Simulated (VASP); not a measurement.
# MgO (de600) (Fm-3m) in VASP: notebook

Runs on MgO (de600). Level: LDA. Tasks: single point, relaxation of cell and atoms.

Program: VASP 6.6.1. These are calculated values, not measurements. Logs are shortened: lines on timing, memory, paths and dates and some standing lists are left out, and cuts for length are marked.

**What was measured.**

“Electronic structure of alkaline earth and post-transition metal oxides”, 2009, arxiv:0908.1581 quotes, for a bulk crystal of MgO: band gap 7.83 eV.

The results are compared with them further down.

## Step 1: The cell of the first run

It takes space group Fm-3m (No. 225, cubic). The conventional cell has a = 4.161 Å, b = 4.161 Å, c = 4.161 Å, α = 90.00°, β = 90.00°, γ = 90.00°. Within 2.8 Å of Mg (site symmetry m-3m) lie 6 O at 2.08 Å. Within 2.8 Å of O (site symmetry m-3m) lie 6 Mg at 2.08 Å.

## Step 2: Single point, LDA

File INCAR:

```
SYSTEM = MgO
PREC     = Accurate       ! precision mode
ENCUT    = 600            ! plane-wave cutoff, eV
EDIFF    = 1E-6           ! SCF threshold, eV
ISMEAR   = 0              ! smearing method
SIGMA    = 0.02           ! smearing width, eV
LREAL    = .FALSE.        ! projectors in reciprocal space
LASPH    = .TRUE.         ! aspherical terms in the spheres
NELM     = 120            ! most SCF steps
ALGO     = Normal         ! electronic algorithm
ISIF     = 2              ! what is computed and relaxed
LWAVE    = .FALSE.        ! write WAVECAR
LCHARG   = .FALSE.        ! write CHGCAR
GGA      = CA             ! functional
NBANDS   = 15             ! bands
GGA_COMPAT= .FALSE.
```

File KPOINTS:

```
Automatic mesh
0
G
  8 8 8
  0 0 0
```

File POSCAR:

```
MgO
1.0
    0.0000000000      2.0804427321      2.0804427321
    2.0804427321      0.0000000000      2.0804427321
    2.0804427321      2.0804427321      0.0000000000
Mg O
1 1
Direct
    0.0000000000      0.0000000000      0.0000000000
    0.5000000000      0.5000000000      0.5000000000
```

Potentials or basis: VASP PAW LDA potentials, release 64 (Mg_sv, O).

The run is started by

```sh
$ cat potpaw_LDA.64/Mg_sv/POTCAR potpaw_LDA.64/O/POTCAR > POTCAR
$ mpirun -np 1 vasp_std > vasp.out
```

OUTCAR:

```text
SYSTEM = MgO
   PREC = Accurate
   ENCUT = 600
   EDIFF = 1E-6
   ISMEAR = 0
   LREAL = .FALSE.
   LASPH = .TRUE.
   NELM = 120
   ISIF = 2
   GGA = CA

 ion  position               nearest neighbor table
   1  0.000  0.000  0.000-   2 2.08   2 2.08   2 2.08   2 2.08   2 2.08   2 2.08
   2  0.500  0.500  0.500-   1 2.08   1 2.08   1 2.08   1 2.08   1 2.08   1 2.08

  LATTYP: Found a face centered cubic cell.
 ALAT       =     4.1608854642

  Lattice vectors:

 A1 = (   0.0000000000,   2.0804427321,   2.0804427321)
 A2 = (   2.0804427321,   0.0000000000,   2.0804427321)
 A3 = (   2.0804427321,   2.0804427321,   0.0000000000)

Analysis of symmetry for initial positions (statically):
=====================================================================
 Subroutine PRICEL returns:
 Original cell was already a primitive cell.

 Routine SETGRP: Setting up the symmetry group for a
 face centered cubic supercell.

 Subroutine GETGRP returns: Found 48 space group operations
 (whereof 48 operations were pure point group operations)
 out of a pool of 48 trial point group operations.

The static configuration has the point symmetry O_h .

Analysis of symmetry for dynamics (positions and initial velocities):
=====================================================================
 Subroutine PRICEL returns:
 Original cell was already a primitive cell.

 Routine SETGRP: Setting up the symmetry group for a
 face centered cubic supercell.

 Subroutine GETGRP returns: Found 48 space group operations
 (whereof 48 operations were pure point group operations)
 out of a pool of 48 trial point group operations.

The dynamic configuration has the point symmetry O_h .

 Subroutine INISYM returns: Found 48 space group operations
 (whereof 48 operations are pure point group operations),
 and found     1 'primitive' translations

----------------------------------------------------------------------------------------

                                     Primitive cell

  volume of cell :      18.0093

  direct lattice vectors                    reciprocal lattice vectors
     0.000000000  2.080442732  2.080442732    -0.240333460  0.240333460  0.240333460
     2.080442732  0.000000000  2.080442732     0.240333460 -0.240333460  0.240333460
     2.080442732  2.080442732  0.000000000     0.240333460  0.240333460 -0.240333460

  length of vectors
     2.942190327  2.942190327  2.942190327     0.416269763  0.416269763  0.416269763

  position of ions in fractional coordinates (direct lattice)
[... 83 lines left out ...]
   IBRION =     -1    ionic relax: 0-MD 1-quasi-New 2-CG
   NFREE  =      0    steps in history (QN), initial steepest desc. (CG)
   ISIF   =      2    stress and relaxation
   ISYM   =      2    0-nonsym 1-usesym 2-fastsym
   POTIM  = 0.5000    time-step for ionic-motion
   TEBEG  =    0.0;   TEEND  =   0.0 temperature during run
   PSTRESS=    0.0 pullay stress
   NELECT =      16.0000    total number of electrons
   NUPDOWN=      -1.0000    fix difference up-down
   EMIN   =  10.00;   EMAX   =-10.00  energy-range for DOS
   EFERMI =   0.00;   METHOD = LEGACY
   ISMEAR =     0;   SIGMA  =   0.02  broadening in eV -4-tet -1-fermi 0-gaus
   EFERMI_NEDOS =   21; number of points for ismear=-14 and -15
   IALGO  =     38    algorithm
   IMIX   =      4    mixing-type and parameters
     AMIX     =   0.40;   BMIX     =  1.00
     AMIX_MAG =   1.60;   BMIX_MAG =  1.00
  volume/ion in A,a.u.               =       9.00        60.77
  Fermi-wavevector in a.u.,A,eV,Ry     =   1.573798  2.974047 33.699467  2.476841
  Thomas-Fermi vector in A             =   2.675029
   LORBIT       =      0    0 simple, 1 ext, 2 COOP (PROOUT), +10 PAW based schemes
   GGA     = CA    functional components
   LHFCALC =     F    Hartree Fock is set to
   AEXX    =    0.0000 exact exchange contribution
   IVDW    =     0    specifies the selected vdW correction
   LEPSILON=     F    determine dielectric tensor
   LRPA    =     F    only Hartree local field effects (RPA)
 non-spin polarized calculation
 Gauss-broadening in eV      SIGMA  =   0.02
  energy-cutoff  :      600.00
  volume of cell :       18.01
 maximum number of plane-waves:       620
   NGX = 11   NGY = 11   NGZ = 11

 number of electron      15.9999983 magnetization

 Free energy of the ion-electron system (eV)
  ---------------------------------------------------
  ext. energy  EPLUGINS =         0.00000000
  ---------------------------------------------------
  free energy    TOTEN  =       -13.24584723 eV

  energy without entropy =      -13.24584723  energy(sigma->0) =      -13.24584723

 E-fermi :   3.0002     XC(G=0): -12.1248

 val. band max:        2.8582964859   @ k =   0.0000   0.0000   0.0000
 cond. band min:       7.9032817155   @ k =   0.0000   0.0000   0.0000
 fundamental gap:      5.0449852297
 Fermi energy:         3.0001865796

 k-point     1 :       0.0000    0.0000    0.0000
  band No.  band energies     occupation
      1     -68.3604      2.00000
      2     -35.8225      2.00000
      3     -35.8225      2.00000
      4     -35.8225      2.00000
      5     -14.3227      2.00000
      6       2.8583      2.00000
      7       2.8583      2.00000
      8       2.8583      2.00000
      9       7.9033      0.00000
     10      18.5805      0.00000
     11      18.5805      0.00000
     12      18.5805      0.00000
     13      22.7061      0.00000
     14      24.3838      0.00000
[... 401 lines left out ...]
      2     -35.9115      2.00000
      3     -35.8590      2.00000
      4     -35.8418      2.00000
      5     -12.6911      2.00000
      6      -1.3472      2.00000
      7       0.8105      2.00000
      8       1.8015      2.00000
      9      12.6165      0.00000
     10      15.2095      0.00000
     11      16.4944      0.00000
     12      19.8972      0.00000
     13      23.5380      0.00000
     14      25.0873      0.00000
     15      29.2543      0.00000

 [... further k-points ...]
[... 5 lines left out ...]
  --------------------------------------------------------------------------------------
  -------------------------------------------------------------------------------------
  Total        0.0196921      0.0196921      0.0196921     -0.0000000      0.0000000      0.0000000
  in kB        1.7518798      1.7518798      1.7518798     -0.0000000      0.0000000      0.0000000
  external PRESSURE =       1.7518798 kB  Pullay stress =       0.0000000 kB

 VOLUME and BASIS-vectors are now :
 -----------------------------------------------------------------------------
  energy-cutoff  :      600.00
  volume of cell :       18.01
      direct lattice vectors                 reciprocal lattice vectors
     0.000000000  2.080442732  2.080442732    -0.240333460  0.240333460  0.240333460
     2.080442732  0.000000000  2.080442732     0.240333460 -0.240333460  0.240333460
     2.080442732  2.080442732  0.000000000     0.240333460  0.240333460 -0.240333460

 POSITION                                       TOTAL-FORCE (eV/Angst)
 -----------------------------------------------------------------------------------
      0.00000      0.00000      0.00000        -0.000000      0.000000     -0.000000
      2.08044      2.08044      2.08044         0.000000     -0.000000      0.000000
 -----------------------------------------------------------------------------------
    total drift:                                0.000000     -0.000000     -0.000000

  FREE ENERGIE OF THE ION-ELECTRON SYSTEM (eV)
  ---------------------------------------------------
  free  energy   TOTEN  =       -13.2458472318 eV

  energy  without entropy=      -13.2458472318  energy(sigma->0) =      -13.24584723
```

OSZICAR:

```text
N       E                     dE             d eps       ncg     rms          rms(c)
DAV:   1     0.130018003184E+03    0.13002E+03   -0.11384E+04   878   0.142E+03
DAV:   2    -0.106587016752E+02   -0.14068E+03   -0.13421E+03  1066   0.379E+02
DAV:   3    -0.148234049029E+02   -0.41647E+01   -0.41535E+01  1125   0.662E+01
DAV:   4    -0.148686456358E+02   -0.45241E-01   -0.45239E-01   982   0.678E+00
DAV:   5    -0.148692499643E+02   -0.60433E-03   -0.60432E-03  1129   0.661E-01    0.843E+00
DAV:   6    -0.133056585064E+02    0.15636E+01   -0.24272E+00   940   0.149E+01    0.270E+00
DAV:   7    -0.132728074818E+02    0.32851E-01   -0.13076E-01  1017   0.299E+00    0.163E+00
DAV:   8    -0.132469446925E+02    0.25863E-01   -0.41604E-02  1101   0.194E+00    0.335E-01
DAV:   9    -0.132458098071E+02    0.11349E-02   -0.32221E-03   968   0.498E-01    0.741E-02
DAV:  10    -0.132458550685E+02   -0.45261E-04   -0.13507E-04  1115   0.132E-01    0.392E-02
DAV:  11    -0.132458472852E+02    0.77833E-05   -0.14307E-05  1010   0.386E-02    0.467E-03
DAV:  12    -0.132458472318E+02    0.53412E-07   -0.12156E-07   540   0.502E-03
   1 F= -.13245847E+02 E0= -.13245847E+02  d E =-.914895E-26
```

stdout:

```text
POSCAR found type information on POSCAR MgO
 POSCAR found :  2 types and       2 ions
 scaLAPACK will be used
 LDA part: xc-table for (Slater(with rela. corr.)+CA(PZ))
 , standard interpolation
 POSCAR, INCAR and KPOINTS ok, starting setup
 FFT: planning ... GRIDC
 FFT: planning ... GRID_SOFT
 FFT: planning ... GRID
 WAVECAR not read
 entering main loop
```

It used 11 s of CPU time on 1 thread of AMD EPYC 7R13 Processor (Zen 3) (shared host).

What came out:

```yaml
Free_energy: -13.2458 eV
Pressure: 0.2 GPa
Band_gap_on_the_k_mesh: 5.04 eV, direct
```

Caveat: the cutoff is under 1.25 times the usual one of these potentials, so pressure, stress and relaxed cells hold a basis-set (Pulay) error.

## Step 3: Relaxation of cell and atoms, LDA

This run uses another cell than the first one, of 9.59 Å³/atom, 1.065 times its volume.

File INCAR:

```
ALGO = Normal ; EDIFF = 1E-7
EDIFFG = -0.05 ; ENCUT = 600
GGA = CA ; GGA_COMPAT = False
IBRION = 2 ; ISIF = 3
ISMEAR = 0 ; LASPH = True
LCHARG = False ; LREAL = False
LWAVE = False ; NELM = 120
NELMIN = 4 ; NSW = 100
PREC = Accurate ; SIGMA = 0.1
```

File KPOINTS:

```
k-points
0
Gamma
  8 8 8
```

File POSCAR:

```
MgO
1.0
    0.0000000000      2.1245000000      2.1245000000
    2.1245000000      0.0000000000      2.1245000000
    2.1245000000      2.1245000000      0.0000000000
Mg O
1 1
Direct
    0.0000000000      0.0000000000      0.0000000000
    0.5000000000      0.5000000000      0.5000000000
```

Potentials or basis: VASP PAW LDA potentials, release 64 (Mg_sv, O).

The run is started by

```sh
$ cat potpaw_LDA.64/Mg_sv/POTCAR potpaw_LDA.64/O/POTCAR > POTCAR
$ mpirun -np 1 vasp_std > vasp.out
```

Run time: 12 s. Hardware: 1 thread of AMD EPYC 7R13 (Zen 3), shared host; peak memory 0.1 GiB.

It converged, with:

- Free energy: -13.2528 eV
- Relaxed volume: 9.01 Å³/atom
- Relaxed cell: a = 2.942 Å, b = 2.942 Å, c = 2.942 Å, α = 60.00°, β = 60.00°, γ = 60.00°
- Space group after relaxing (to 0.05 Å): Fm-3m (No. 225)
- Energy gained by relaxing: 18.1 meV/atom
- Ionic steps: 3
- Pressure after relaxing: 0.0 GPa
- Band gap on the k mesh: 5.04 eV, direct

Step by step:
| step | energy change (eV) | largest force (eV/Å) | pressure (GPa) | volume (Å³) |
| --- | --- | --- | --- | --- |
| 1 | 0.0000 | 0.0000 | -9.44 | 19.18 |
| 2 | -0.0322 | 0.0000 | 3.59 | 17.65 |
| 3 | -0.0362 | 0.0000 | 0.03 | 18.01 |

Final structure:
```
CELL_PARAMETERS angstrom
0.00000 2.08051 2.08051
2.08051 0.00000 2.08051
2.08051 2.08051 0.00000
ATOMIC_POSITIONS crystal
Mg 0.00000 0.00000 0.00000
O 0.50000 0.50000 0.50000
```

Levels at points of the mesh, in eV from the valence-band top:
```
           k point  band 6  band 7  band 8  band 9  band 10  band 11
(0.00, 0.00, 0.00)    0.00    0.00    0.00    5.04    15.72    15.72
(0.50, 0.00, 0.00)   -4.85   -0.71   -0.71    7.97    12.83    16.38
(0.50, 0.50, 0.00)   -4.27   -1.42   -1.42    8.92    10.16    13.28
```

Caveat: the cutoff is under 1.25 times the usual one of these potentials, so pressure, stress and relaxed cells hold a basis-set (Pulay) error.

## Step 4: Comparison with measurements

Step 2. Measured gap of MgO: 7.83 eV (quoted in “Electronic structure of alkaline earth and post-transition metal oxides”, 2009, arxiv:0908.1581). This calculation gives 5.04 eV (-2.79 eV). The value is that of LDA, without temperature or zero-point motion. Semilocal functionals fall short of measured gaps as a rule.

A closer look at the VASP input:

A setting needs another look in the VASP runs behind these results. With these potentials the plane-wave cutoff is too low for an accurate stress. An incomplete basis shows most in the stress, where it acts as a false pressure (Pulay stress), and so also in a relaxed cell. The usual choice for stresses is about 1.3 times the largest ENMAX.

Each run in the table below was done again with the change shown and all else as before.

| run | change | quantity | first run | second run |
| --- | --- | --- | --- | --- |
| MgO, LDA, 8×8×8 mesh, Mg_sv, fixed geometry | ENCUT 600 → 650 | pressure (GPa) | 0.18 | -0.22 |
| MgO, LDA, 8×8×8 mesh, Mg_sv, relaxed cell | ENCUT 600 → 650 | relaxed volume per atom (Å³) | 9.01 | 8.99 |

As far as this setting goes, the second runs' values are the better ones. The other settings and the input cells are as before, and weren't tested. What the text above works out from the first values needs another look.

All runs used VASP 6.6.1, the later ones in a build with local bug fixes that don't change this comparison. The second runs took 4.1 s to 21 s each on one core of an Intel Xeon, on a shared host.
